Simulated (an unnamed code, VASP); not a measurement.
# BAs in two plane-wave programs, part 2 of 2

One calculation is typed for both programs; each brings its own data sets. How far apart do they land? The cell is taken from a series of runs on this material, whose earlier steps may have relaxed, scaled, displaced or heated it; both programs get it as it stands.

VASP 6.6.1 and the unnamed code.

So far: Starting point; VASP: G0W0 gap, LDA.

### 3. The unnamed code: G0W0 gap, LDA

Level of this step: the unnamed code beside VASP: G0W0 on Kohn-Sham DFT, plane waves, LDA (unnamed code).

The unnamed code runs on its default PAW (the set named soft_2) files.

The same cell, functional (in two slightly different forms) and mesh now go to the unnamed code, which takes its cutoff from its data sets.

input.yaml

```yaml
crystal:
  lattice:
    - [-1.7227030378, -0.9946030626, 2.7473602]
    - [1.7227030378, -0.9946030626, 2.7473602]
    - [0.0, 1.9892061253, 2.7473602]
  atoms:
    - { symbol: B, position: [0.0006077757, 0.0006077757, 0.0006077757] }
    - { symbol: As, position: [0.7493922243, 0.7493922243, 0.7493922243] }
kpoints:
  mp_grid: { grid: [6, 6, 6] }
hamiltonian:
  xc: lda
scf:
  occupations: { method: fixed }
gw:
  n_empty_bands: 117
  ecut_chi: 150.0
  qp_bands: [v3, c3]
  screening: { model: contour_deformation }
```

Started as:

```bash
dft run input.yaml --threads 8 --pin off --max-ram 18432MiB --backend cpu --events-out ev --progress --plain --runs-dir out
```

Numbers of over 12 decimals in the logs are rounded to 6 here.

Log:

```text
Engine: dft, aarch64-unknown-linux-gnu
Pseudopotentials: kind: paw
Pseudopotential: B, paw, valence charge 3, recommended cutoff 420 eV (normal), B.paw
Pseudopotential: As, paw, valence charge 15, recommended cutoff 420 eV (normal), As.paw
Functional definition: SPW92
  exchange = slater_x
  correlation = pw_c
Crystal: 2 atoms, lattice volume = 28.244 Å³
Basis set: ecut = 420 eV, 537 PW (Γ)
Bands: 13, of which v1, the nominal top of the filled ones, is band 9 counted from 1 (8 counted from 0)
Symmetry: 6 space group operations
Space group: R3m (ITA 160), of the structure as read, at distance tolerance 3.0e-5 Å
k-points: 32 of 216 (time reversal used)
Non-local potential: B, projectors of the file, l = 0: 2, l = 1: 2, l = 2: 1
Non-local potential: As, projectors of the file, l = 0: 2, l = 1: 2, l = 2: 3, l = 3: 1
PAW form: soft (Blöchl's): semilocal exchange-correlation on the pseudo side does not see the compensation charge
PAW frozen core: B, regenerated for the run's functional, and the local potential with it (the file was generated under x = pbe(κ = 0.804, μ = 0.219515), c = pbe(β = 0.066725))
PAW frozen core: As, regenerated for the run's functional, and the local potential with it (the file was generated under x = pbe(κ = 0.804, μ = 0.219515), c = pbe(β = 0.066725))
PAW one-centre angular grid: B, 110 points (default); XC on 64 Gauss nodes
PAW one-centre angular grid: As, 590 points (default); XC on 64 Gauss nodes
Initial density: superposition of atomic densities (neutral atoms: chi_scale 0, normalization atom), corrected by the library's trained network
Initial wavefunctions: pseudopotential atomic-orbital guess
Functional: x = slater, c = lda
SCF iter   1: F=—  HF=-4923.458058 eV  |F-HF|=—  |Δ(HF+E_count)|=         —  Δρ=6.84e-3  dr2=1.37e-2  ethr=1.77e-3  ⟨swp⟩=4.5  Hψ=2083  notcnv=0  defer=44
preconditioner: auto → none  [insulator: Δε(μ)=1.150 eV  Ē_g=12.067 eV  n_scr=8 (ndim 8)  ℏωp=19.8 eV  f_vac=0.002  ε∞_Penn≈3.7]
SCF iter   2: F=—  HF=-4923.453770 eV  |F-HF|=—  |Δ(HF+E_count)|=   4.29e-3  Δρ=2.15e-3  dr2=8.68e-4  ethr=7.61e-5  ⟨swp⟩=2.0  Hψ=760  notcnv=0  defer=61
SCF iter   3: F=—  HF=-4923.453401 eV  |F-HF|=—  |Δ(HF+E_count)|=   3.69e-4  Δρ=1.04e-3  dr2=1.35e-4  ethr=4.82e-6  ⟨swp⟩=2.0  Hψ=771  notcnv=0  defer=61
SCF iter   4: F=—  HF=-4923.453373 eV  |F-HF|=—  |Δ(HF+E_count)|=   2.74e-5  Δρ=3.37e-4  dr2=1.28e-5  ethr=7.47e-7  ⟨swp⟩=1.0  Hψ=416  notcnv=0  defer=8
SCF iter   5: F=—  HF=-4923.453371 eV  |F-HF|=—  |Δ(HF+E_count)|=   2.65e-6  Δρ=4.61e-5  dr2=2.64e-7  ethr=7.12e-8  ⟨swp⟩=2.0  Hψ=704  notcnv=0
SCF iter   6: F=-4923.453371 eV  HF=-4923.453371 eV  |F-HF|=5.35e-10  |Δ(HF+E_count)|=   1.00e-8  Δρ=4.13e-6  dr2=1.92e-9  ethr=5.56e-10  ⟨swp⟩=3.5  Hψ=1296  notcnv=0
SCF 1 converged in 6 iterations: F = -4923.453371 eV  dr2 = 1.92e-9
  greatest PAW one-centre occupation: 0.999 electrons in one spin orbital (limit 2), on the As atom at site 1 (counted from 0), in its partial waves of l = 2
NSCF: frozen V_eff on 32 k-points
G₀W₀ screening: q 1/32
[... further progress lines ...]
NSCF: frozen V_eff on 1 k-points
NSCF: frozen V_eff on 1 k-points
[...]
SCF converged after 6 iterations
Free energy (F): -4923.453371 eV
Harris-Foulkes:  -4923.453371 eV  (|F-HF|=5.35e-10)
Internal energy: -4923.453371 eV  (E = F + TS)
E sigma→0 (E₀):  -4923.453371 eV
Fermi energy:    10.381150 eV
--- Per-component energies (eV) ---
  E_band       = -224.560796
  E_kinetic    = 151.174508
  E_local      = -1734.625217  (includes V_loc(G=0)·N_el)
  E_nonlocal   = -652.113514
  E_hartree    = 953.477224
  E_xc         = -110.482481
  E_vxc        = -117.150639  (∫ρ·V_xc dr)
  E_paw        = -1827.770269  (= ΣΔE_a)
  E_vpaw       = 221.199275  (= ΣTr[D̂ρ^β])
  E_aug_tail   = 0.000008  (compensation charges beyond the density's cutoff)
  E_ewald      = -1705.234693
  E_core_change = 2.121064  (= ΣΔE_core)
  E_smearing   = -0.000000  (= −TS)
  E_closure    = 0.000000  (closes the sum)
  Σ components = -4923.453371   (vs F -4923.453371, Δ=0.00e0)
--- Band table (eV; the first three rows and the last of 32) ---
  k-point 0: bands = [... 5 lower, -4.7891, 10.2392, 10.2392, 10.3811, 13.3741, 13.3741, 13.6122, 14.6164]
  k-point 1: bands = [... 5 lower, -4.3591, 7.3332, 9.6117, 9.7184, 13.4246, 14.2250, 14.5193, 16.5520]
  k-point 2: bands = [... 5 lower, -3.1684, 3.7024, 8.8420, 8.9095, 13.0104, 14.9452, 15.1659, 18.6757]
  k-point 31: bands = [... 5 lower, -1.9048, 1.8111, 8.3845, 8.3845, 12.4542, 14.8810, 14.8810, 18.7955]
[...]
14     9      9.3829   -16.3842     1.0692   -14.9336  0.7865     9.0004     9.0015  root
    14    10     13.9394    -9.1194    -4.9475   -14.6274  0.7775    14.5034    14.4999  root
    14    11     14.6495    -8.4820    -5.0318   -14.0461  0.7767    15.1853    15.1819  root
    14    12     15.4509    -8.8797    -5.0081   -14.2871  0.7747    15.8521    15.8501  root
    15     7      2.9812   -18.2243     3.9706   -13.7019  0.7182     2.4263     2.4294  root
    15     8      6.4798   -16.7561     2.2079   -14.0450  0.7611     5.9734     5.9766  root
    15     9      8.4068   -16.4454     1.4582   -14.5544  0.7804     7.9723     7.9739  root
    15    10     13.6204    -8.5769    -4.7737   -13.8175  0.7850    14.0897    14.0873  root
    15    11     15.8181    -7.9603    -5.4219   -13.9118  0.7664    16.3511    16.3477  root
    15    12     15.8470    -7.8952    -5.3083   -13.6456  0.7710    16.2912    16.2891  root
    16     7      2.3818   -18.2146     4.2962   -13.3600  0.7120     1.8211     1.8234  root
    16     8      6.7787   -16.8431     2.0903   -14.2571  0.7642     6.2800     6.2830  root
    16     9      7.7671   -16.4494     1.7005   -14.2881  0.7758     7.3041     7.3063  root
    16    10     13.1767    -8.1823    -4.5897   -13.1819  0.7908    13.5882    13.5866  root
    16    11     15.8171    -8.2435    -5.4350   -14.1732  0.7655    16.3148    16.3118  root
    16    12     16.5357    -7.8294    -5.5527   -13.8973  0.7633    17.0540    17.0509  root
    17     7      4.9783   -17.9635     2.9819   -14.4491  0.7377     4.4414     4.4458  root
    17     8      7.7151   -16.5926     1.6579   -14.4850  0.7746     7.2632     7.2654  root
    17     9      7.8151   -16.3154     1.6449   -14.2199  0.7766     7.3623     7.3644  root
    17    10     12.9398    -8.3642    -4.4213   -13.1923  0.7915    13.3480    13.3465  root
    17    11     15.6584    -8.2977    -5.5712   -14.4024  0.7622    16.1958    16.1919  root
    17    12     16.7760    -7.5983    -5.4182   -13.4302  0.7688    17.1914    17.1897  root
    18     7      5.0350   -18.1839     2.9959   -14.6525  0.7387     4.4953     4.4995  root
    18     8      7.7142   -16.3997     1.5899   -14.3638  0.7752     7.2661     7.2682  root
[...]
30    11     15.1460    -7.9413    -5.1206   -13.4612  0.7760    15.5474    15.5453  root
    30    12     17.6127    -6.9995    -6.3984   -13.9610  0.7384    18.1776    18.1758  root
    31     7      1.8111   -18.2138     4.5795   -13.0777  0.7120     1.2519     1.2545  root
    31     8      8.3845   -16.5652     1.4908   -14.6385  0.7804     7.9469     7.9486  root
    31     9      8.3845   -16.5652     1.4908   -14.6385  0.7804     7.9469     7.9486  root
    31    10     12.4542    -9.9849    -4.4781   -14.8740  0.7878    12.8667    12.8652  root
    31    11     14.8810    -7.7428    -4.9890   -13.2059  0.7822    15.3578    15.3551  root
    31    12     14.8810    -7.7428    -4.9890   -13.2059  0.7822    15.3578    15.3551  root
```

It took 76 s on 8 threads of Arm Neoverse V2, shared host; peak memory 0.61 GiB.

The column dr2 measures how far the density is from self-consistency, as an energy; F and HF (Harris–Foulkes) agree once it is small.

### 4. Differences

Known differences besides the potentials themselves: the two LDA forms differ slightly; fixed occupations in the unnamed code, narrow Gaussian smearing in VASP; the data sets hold 18 valence electrons in the unnamed code (on its default PAW (the set named soft_2) files) and 8 in VASP; the cutoff is 420 eV in the unnamed code and 340 eV in VASP; VASP's log shows a relativistic correction to its local exchange, the unnamed code's none; the unnamed code integrates over frequency by contour deformation, VASP on a grid of NOMEGA points. Total energies have different zeros and are not compared.

Both answers:

| quantity | unnamed code | VASP | difference |
| --- | --- | --- | --- |
| G0W0 gap on the mesh (eV) | 1.80 | 1.77 | +0.04 |
| Kohn-Sham gap under it (eV) | 1.15 | 1.14 | +0.01 |

### 5. Results

```yaml
difference_in_g0w0_gap_on_the_mesh_g0w0_gap_lda: 0.036 eV
```

In words: The difference in G0W0 gap on the mesh is 0.036 eV (G0W0 gap, LDA). The data sets hold unlike numbers of valence electrons (18 in the unnamed code and 8 in VASP), so part of the differences comes from the potentials. How closely two codes agree says nothing of how well the functional describes the real material.

[Lines on the potential files, build, host, timing and source positions are cut from VASP's logs without a mark.]

[Logs are printed without paths, hosts, clocks, repeated set-up lines and the standing remarks that a program may print on its own settings, such as how far it seeks lower states.]

[Hosts, paths, dates, database ids (printed as entryN), source tags and the programs' standing remarks are cut or masked in the printed files.]
